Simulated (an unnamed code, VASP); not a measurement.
## MnCoP4 in two plane-wave programs

Aim: how closely do two programs agree when they are given the same cell, functional and k mesh? The cell is invented: Sites of the MnP2 structure (space group 10) filled with other elements, volume scaled by an estimate. It may not be a known or stable phase.

Program: the unnamed code. Level of theory: plane waves, with VASP 6.6.1 beside it; relaxation of cell and atoms at PBE. Results are calculated unless marked as measured.

## (1) The structure

Symmetry: P2/m, No. 10, monoclinic system. The conventional cell has a = 5.007 Å, b = 2.723 Å, c = 5.757 Å, α = 90.00°, β = 90.36°, γ = 90.00°. Co has 6 P at 2.24 to 2.28 Å nearest. Nearest to Mn lie 6 P at 2.28 to 2.36 Å. Nearest to P lie 1 P at 2.21 Å and 2 Co at 2.24 Å and 1 Mn at 2.36 Å. Nearest to P lie 1 P at 2.24 Å and 1 Co at 2.28 Å and 2 Mn at 2.28 Å. Sites of the MnP2 structure (space group 10) filled with other elements, volume scaled by an estimate. Farther neighbours are not listed.

## (2) VASP: relaxation of cell and atoms, PBE

The relaxed volume is the usual yardstick between codes: its relative difference is about their pressure difference at one cell divided by the bulk modulus.

Lines of VASP's logs that name or quote its potential files are left out.

File INCAR:

```
SYSTEM = MnCoP4
PREC = Accurate
ENCUT = 400
EDIFF = 1E-06
NELM = 100
ISMEAR = -1
SIGMA = 0.05
LREAL = .FALSE.
ALGO = Normal
GGA = PE
ISPIN = 2
MAGMOM = 2 4 0 0 0 0
LMAXMIX = 4
LORBIT = 11
LWAVE = .FALSE.
LCHARG = .FALSE.
KPAR = 2
IBRION = 2
NSW = 60
ISIF = 3
EDIFFG = -0.01
```

File POSCAR:

```
MnCoP4
1.0
    5.0072510000      0.0000000000      0.0000000000
    0.0000000000      2.7229410000      0.0000000000
   -0.0365920000      0.0000000000      5.7566200000
Co Mn P
1 1 4
Direct
    0.5000000000      0.5000000000      0.5000000000
    0.0000000000      0.0000000000      0.0000000000
    0.8266965900      0.0000000000      0.3801636300
    0.6653497100      0.5000000000      0.8698737900
    0.3346502900      0.5000000000      0.1301262100
    0.1733034100      0.0000000000      0.6198363700
```

File KPOINTS:

```
Automatic mesh
0
Gamma
5 8 4
0 0 0
```

The projector-augmented-wave data sets are Co, Mn_pv and P (PBE family, release 64).

Run with:

```bash
> mpirun -np 2 vasp_std
```

Numbers of over 12 decimals in the logs are rounded to 6 here.

What it wrote:

```text
[banner, memory and clock lines left out]
running    2 mpi-ranks, on    1 nodes
 distrk:  each k-point on    1 cores,    2 groups
 distr:  one band on    1 cores,    1 groups

 POSCAR found type information on POSCAR CoMnP
 POSCAR found :  3 types and       6 ions
 LDA part: xc-table for (Slater+PW92), standard interpolation
 POSCAR, INCAR and KPOINTS ok, starting setup
 FFT: planning ... GRIDC
 FFT: planning ... GRID_SOFT
 FFT: planning ... GRID
 WAVECAR not read
 entering main loop
       N       E                     dE             d eps       ncg     rms          rms(c)
DAV:   1     0.277265965417E+03    0.27727E+03   -0.17966E+04  6960   0.130E+03
DAV:   2    -0.180913580859E+02   -0.29536E+03   -0.28485E+03  6224   0.340E+02
DAV:   3    -0.419714463941E+02   -0.23880E+02   -0.23045E+02  7736   0.990E+01
DAV:   4    -0.427980125511E+02   -0.82657E+00   -0.82001E+00  7652   0.189E+01
DAV:   5    -0.428225233349E+02   -0.24511E-01   -0.24487E-01  8536   0.334E+00    0.293E+01
DAV:   6    -0.554239058587E+02   -0.12601E+02   -0.14865E+02  7944   0.146E+02    0.387E+01
DAV:   7    -0.404293529413E+02    0.14995E+02   -0.68368E+01  7520   0.116E+02    0.128E+01
DAV:   8    -0.436002361002E+02   -0.31709E+01   -0.37408E+01  9484   0.590E+01    0.229E+01
DAV:   9    -0.405332291809E+02    0.30670E+01   -0.21635E+01  9108   0.404E+01    0.447E+00
DAV:  10    -0.405170937021E+02    0.16135E-01   -0.52687E-01  7376   0.526E+00    0.233E+00
DAV:  11    -0.405089252783E+02    0.81684E-02   -0.64403E-02  9000   0.268E+00    0.145E+00
DAV:  12    -0.405024746893E+02    0.64506E-02   -0.31742E-02  9124   0.180E+00    0.634E-01
DAV:  13    -0.405022185421E+02    0.25615E-03   -0.59945E-03  8432   0.594E-01    0.301E-01
DAV:  14    -0.405024390165E+02   -0.22047E-03   -0.84194E-04  8028   0.261E-01    0.173E-01
DAV:  15    -0.405025664278E+02   -0.12741E-03   -0.38448E-04  9460   0.177E-01    0.109E-01
DAV:  16    -0.405026831698E+02   -0.11674E-03   -0.31939E-04  9544   0.170E-01    0.703E-02
DAV:  17    -0.405028052908E+02   -0.12212E-03   -0.75366E-04  9424   0.250E-01    0.425E-02
DAV:  18    -0.405028389317E+02   -0.33641E-04   -0.46458E-04  9544   0.193E-01    0.211E-02
DAV:  19    -0.405028441898E+02   -0.52581E-05   -0.21778E-05  7060   0.347E-02    0.837E-03
DAV:  20    -0.405028440438E+02    0.14599E-06   -0.99605E-07  4040   0.917E-03
   1 F= -.40502844E+02 E0= -.40493779E+02  d E =-.405028E+02  mag=     0.4247
[...]
2 F= -.40625383E+02 E0= -.40617973E+02  d E =-.122539E+00  mag=     0.2332
[...]
3 F= -.40625881E+02 E0= -.40618543E+02  d E =-.123037E+00  mag=     0.2449
[...]
4 F= -.40630889E+02 E0= -.40623256E+02  d E =-.500820E-02  mag=     0.2159
[...]
5 F= -.40632106E+02 E0= -.40624566E+02  d E =-.622515E-02  mag=     0.2252
[...]
6 F= -.40632679E+02 E0= -.40625242E+02  d E =-.573044E-03  mag=     0.2264
[...]
7 F= -.40632683E+02 E0= -.40625241E+02  d E =-.577519E-03  mag=     0.2264
 curvature:  -0.47 expect dE=-0.147E-03 dE for cont linesearch -0.470E-06
 trial: gam= 0.25199 g(F)=  0.189E-03 g(S)=  0.126E-03 ort =-0.389E-04 (trialstep = 0.916E+00)
 search vector abs. value=  0.391E-03
 bond charge predicted
       N       E                     dE             d eps       ncg     rms          rms(c)
DAV:   1    -0.406329632912E+02   -0.27959E-03   -0.11000E-02  6664   0.770E-01    0.164E-01
DAV:   2    -0.406336522835E+02   -0.68899E-03   -0.71734E-03  8024   0.872E-01    0.289E-01
DAV:   3    -0.406329239162E+02    0.72837E-03   -0.50359E-03  7972   0.655E-01    0.146E-01
DAV:   4    -0.406328099819E+02    0.11393E-03   -0.85587E-04  8616   0.385E-01    0.477E-02
DAV:   5    -0.406327946584E+02    0.15323E-04   -0.64579E-05  8468   0.918E-02    0.170E-02
DAV:   6    -0.406327925218E+02    0.21367E-05   -0.77547E-06  7564   0.265E-02    0.518E-03
DAV:   7    -0.406327922522E+02    0.26956E-06   -0.48828E-07  3668   0.690E-03
   8 F= -.40632792E+02 E0= -.40625398E+02  d E =-.108761E-03  mag=     0.2267
 trial-energy change:   -0.000109  1 .order   -0.000115   -0.000280    0.000050
 step:   0.7624(harm=  0.7766)  dis= 0.00162  next Energy=   -40.632797 (dE=-0.113E-03)
 reached required accuracy - stopping structural energy minimisation
```

Parts of OUTCAR (step 2):

```text
ion  position               nearest neighbor table
   1  0.500  0.500  0.500-   3 2.24   6 2.24   3 2.24   6 2.24   5 2.28   4 2.28
   2  0.000  0.000  0.000-   4 2.28   5 2.28   4 2.28   5 2.28   3 2.36   6 2.36
   3  0.827  0.000  0.380-   6 2.21   1 2.24   1 2.24   2 2.36
   4  0.665  0.500  0.870-   5 2.24   1 2.28   2 2.28   2 2.28
   5  0.335  0.500  0.130-   4 2.24   1 2.28   2 2.28   2 2.28
   6  0.173  0.000  0.620-   3 2.21   1 2.24   1 2.24   2 2.36

  LATTYP: Found a simple monoclinic cell.
 ALAT       =     5.0072510000
 B/A-ratio  =     0.5437995818
 C/A-ratio  =     1.1496799936
 COS(beta)  =    -0.0063563794

 Subroutine GETGRP returns: Found  4 space group operations
 (whereof  4 operations were pure point group operations)

The static configuration has the point symmetry C_2h.

 Found     55 irreducible k-points:

   k-points           NKPTS =     55   k-points in BZ     NKDIM =     55   number of bands    NBANDS=     28

   dimension x,y,z NGX =    36 NGY =   18 NGZ =   40
   dimension x,y,z NGXF=    72 NGYF=   36 NGZF=   80

   ENCUT  =  400.0 eV  29.40 Ry    5.42 a.u.   8.17  4.44  9.39*2*pi/ulx,y,z

   NELECT =      42.0000    total number of electrons

 k-points in reciprocal lattice and weights: Automatic mesh
   0.00000000  0.00000000  0.00000000       0.006
   0.20000000  0.00000000  0.00000000       0.013
   0.40000000  0.00000000  0.00000000       0.013
   0.00000000  0.12500000  0.00000000       0.013
   0.20000000  0.12500000  0.00000000       0.025
   0.40000000  0.12500000  0.00000000       0.025
   0.00000000  0.25000000  0.00000000       0.013
   0.20000000  0.25000000  0.00000000       0.025
   0.40000000  0.25000000  0.00000000       0.025
[...]
0.20000000  0.50000000  0.50000000       0.013
   0.40000000  0.50000000  0.50000000       0.013

 average (electrostatic) potential at core
       1 -78.9450       2 -64.6175       3 -79.3012       4 -79.0628       5 -79.0628
       6 -79.3012

 E-fermi :   9.7667

 spin component 1
 k-point     1 :       0.0000    0.0000    0.0000
  band No.  band energies     occupation
    ...
     17       8.4289      1.00000
     18       8.5614      1.00000
     19       8.8731      1.00000
     20       9.1417      1.00000
     21       9.3984      0.99937
     22      11.5523      0.00000
     23      12.0313      0.00000
     24      14.0037      0.00000
     25      14.0288      0.00000
     26      14.6442      0.00000
    ...

 k-point     2 :       0.2000    0.0000    0.0000
  band No.  band energies     occupation
    ...
     17       8.4368      1.00000
     18       8.5594      1.00000
     19       8.8178      1.00000
     20       9.0630      1.00000
     21       9.3833      0.99953
     22      11.6073      0.00000
     23      12.3702      0.00000
     24      13.7903      0.00000
     25      14.0763      0.00000
     26      14.2346      0.00000
    ...

 k-point     3 :       0.4000    0.0000    0.0000
  band No.  band energies     occupation
    ...
     17       8.3939      1.00000
     18       8.5480      1.00000
     19       8.7466      1.00000
     20       8.8553      1.00000
     21       9.3613      0.99970
     22      12.1998      0.00000
     23      13.1252      0.00000
     24      13.2322      0.00000
     25      13.6590      0.00000
     26      14.0208      0.00000
    ...

 k-point     4 :       0.0000    0.1250    0.0000
  band No.  band energies     occupation
    ...
     17       8.4057      1.00000
     18       8.4095      1.00000
     19       8.7118      1.00000
     20       9.0317      1.00000
     21       9.1672      0.99999
     22      10.5873      0.00000
     23      11.5429      0.00000
     24      12.3211      0.00000
     25      13.5664      0.00000
     26      14.5642      0.00000
    ...

 k-point     5 :       0.2000    0.1250    0.0000
  band No.  band energies     occupation
    ...
     17       8.3180      1.00000
     18       8.4518      1.00000
     19       8.6556      1.00000
     20       9.0639      1.00000
     21       9.1671      0.99999
     22      10.8682      0.00000
     23      11.6491      0.00000
     24      12.5392      0.00000
     25      13.6415      0.00000
     26      14.0019      0.00000
    ...

 k-point     6 :       0.4000    0.1250    0.0000
  band No.  band energies     occupation
    ...
     17       8.3506      1.00000
     18       8.5337      1.00000
     19       8.7530      1.00000
     20       8.9550      1.00000
     21       9.1599      0.99999
     22      11.5519      0.00000
     23      12.2261      0.00000
     24      12.5893      0.00000
     25      13.1908      0.00000
     26      13.4617      0.00000
    ...

  Total       -0.0007500     -0.0011831     -0.0084815      0.0000000      0.0000000     -0.0210835
  in kB       -0.0155179     -0.0244777     -0.1754836      0.0000000      0.0000000     -0.4362206
  external PRESSURE =      -0.0718264 kB  Pullay stress =       0.0000000 kB

  energy-cutoff  :      400.00
  volume of cell :       77.44
      direct lattice vectors                 reciprocal lattice vectors
     5.002366212  0.000000000  0.012215770     0.199903460  0.000000000  0.000792837
     0.000000000  2.723595849  0.000000000     0.000000000  0.367161670  0.000000000
    -0.022541740  0.000000000  5.683606656    -0.000429652  0.000000000  0.175942914

 POSITION                                       TOTAL-FORCE (eV/Angst)
 -----------------------------------------------------------------------------------
      2.48991      1.36180      2.84791        -0.000000     -0.000000      0.000000
     -0.02254      2.72360      5.68361        -0.000000     -0.000000      0.000000
      4.14480      0.00000      2.10297         0.001445     -0.000000      0.006427
      3.33369      1.36180      4.96276         0.008117     -0.000000      0.003999
      1.64614      1.36180      0.73306        -0.008117      0.000000     -0.003999
      0.83502      2.72360      3.59285        -0.001445     -0.000000     -0.006427
 -----------------------------------------------------------------------------------
    total drift:                                0.000000      0.000000      0.000000

  FREE ENERGIE OF THE ION-ELECTRON SYSTEM (eV)
  ---------------------------------------------------
  free  energy   TOTEN  =       -40.6327922522 eV

  energy  without entropy=      -40.6180034537  energy(sigma->0) =      -40.62539785

 reached required accuracy - stopping structural energy minimisation

 total charge
# of ion       s       p       d       tot
------------------------------------------
    1        0.467   0.681   7.459   8.607
    2        0.363   6.458   5.346  12.167
    3        1.057   1.380   0.000   2.437
    4        1.050   1.405   0.000   2.454
    5        1.050   1.405   0.000   2.454
    6        1.057   1.380   0.000   2.437
--------------------------------------------------
tot          5.045  12.707  12.804  30.556

 magnetization (x)
# of ion       s       p       d       tot
------------------------------------------
    1       -0.004   0.000  -0.254  -0.258
    2        0.003   0.006   0.532   0.540
    3       -0.002  -0.002   0.000  -0.005
    4       -0.003  -0.012   0.000  -0.015
    5       -0.003  -0.012   0.000  -0.015
    6       -0.002  -0.002   0.000  -0.005
--------------------------------------------------
tot         -0.011  -0.023   0.277   0.243

[... 6 further parts left out ...]
```

The run keeps the 4 symmetry operations of its start, so it cannot find a distortion of lower symmetry.

## A fault in the set-up: LASPH was left off

The input of VASP's cell relaxation in step 2 doesn't set LASPH, which is off by default. Inside the PAW spheres, exchange and correlation then miss part of what the density's non-spherical shape contributes. That usually matters most for d and f shells, such as those of Co and Mn, and VASP doesn't warn of it.

The rerun turns LASPH on. Its thresholds are tighter too, and the first input is also run with tightened thresholds, to tell their effect from the setting's. Changes to INCAR:

```diff
-EDIFF = 1E-06
+EDIFF = 1E-08
-NELM = 100
+NELM = 300
-KPAR = 2
+KPAR = 4
-NSW = 60
+NSW = 200
-EDIFFG = -0.01
+EDIFFG = -0.0035
+LASPH = .TRUE.
```

KPAR shares the k points among the ranks. Started by `mpirun -np 4 vasp_std`, it ends with:

```text
DAV:   7    -0.406672597729E+02   -0.24247E-07   -0.55721E-08  7064   0.221E-03    0.889E-04
DAV:   8    -0.406672597891E+02   -0.16261E-07   -0.13014E-08  3988   0.111E-03    0.478E-04
DAV:   9    -0.406672597972E+02   -0.80763E-08   -0.74375E-09  3692   0.735E-04
  11 F= -.40667260E+02 E0= -.40659892E+02  d E =-.205008E-05  mag=     0.1574
 trial-energy change:   -0.000002  1 .order   -0.000002   -0.000007    0.000004
 step:   0.6306(harm=  0.5842)  dis= 0.00014  next Energy=   -40.667260 (dE=-0.258E-05)
 reached required accuracy - stopping structural energy minimisation
```

Before and after:

| run | LASPH | volume (Å³/atom) | lattice constant b (Å) | moment of the cell (μB) |
| --- | --- | --- | --- | --- |
| first run | off | 12.906 | 2.724 | 0.227 |
| tighter thresholds | off | 12.904 | 2.724 | 0.227 |
| rerun | on | 12.914 | 2.724 | 0.157 |

The first run was on 2 MPI ranks of AMD EPYC 7R43 (Zen 3), shared host. The new runs used another build of VASP 6.6.1, on 4 MPI ranks of AMD EPYC (Zen 4) in a virtual machine, shared host.

The moment of the cell goes from 0.227 to 0.157 μB (-30.6 %). The new values replace the first ones. The other numbers above are still those of the first settings.

(Continued in part 2 of 2.)

[Lines on the potential files, build, host, timing and source positions are cut from VASP's logs without a mark.]

[Logs are printed without paths, hosts, clocks, repeated set-up lines and the standing remarks that a program may print on its own settings, such as how far it seeks lower states.]

[Hosts, paths, dates, database ids (printed as entryN), source tags and the programs' standing remarks are cut or masked in the printed files.]
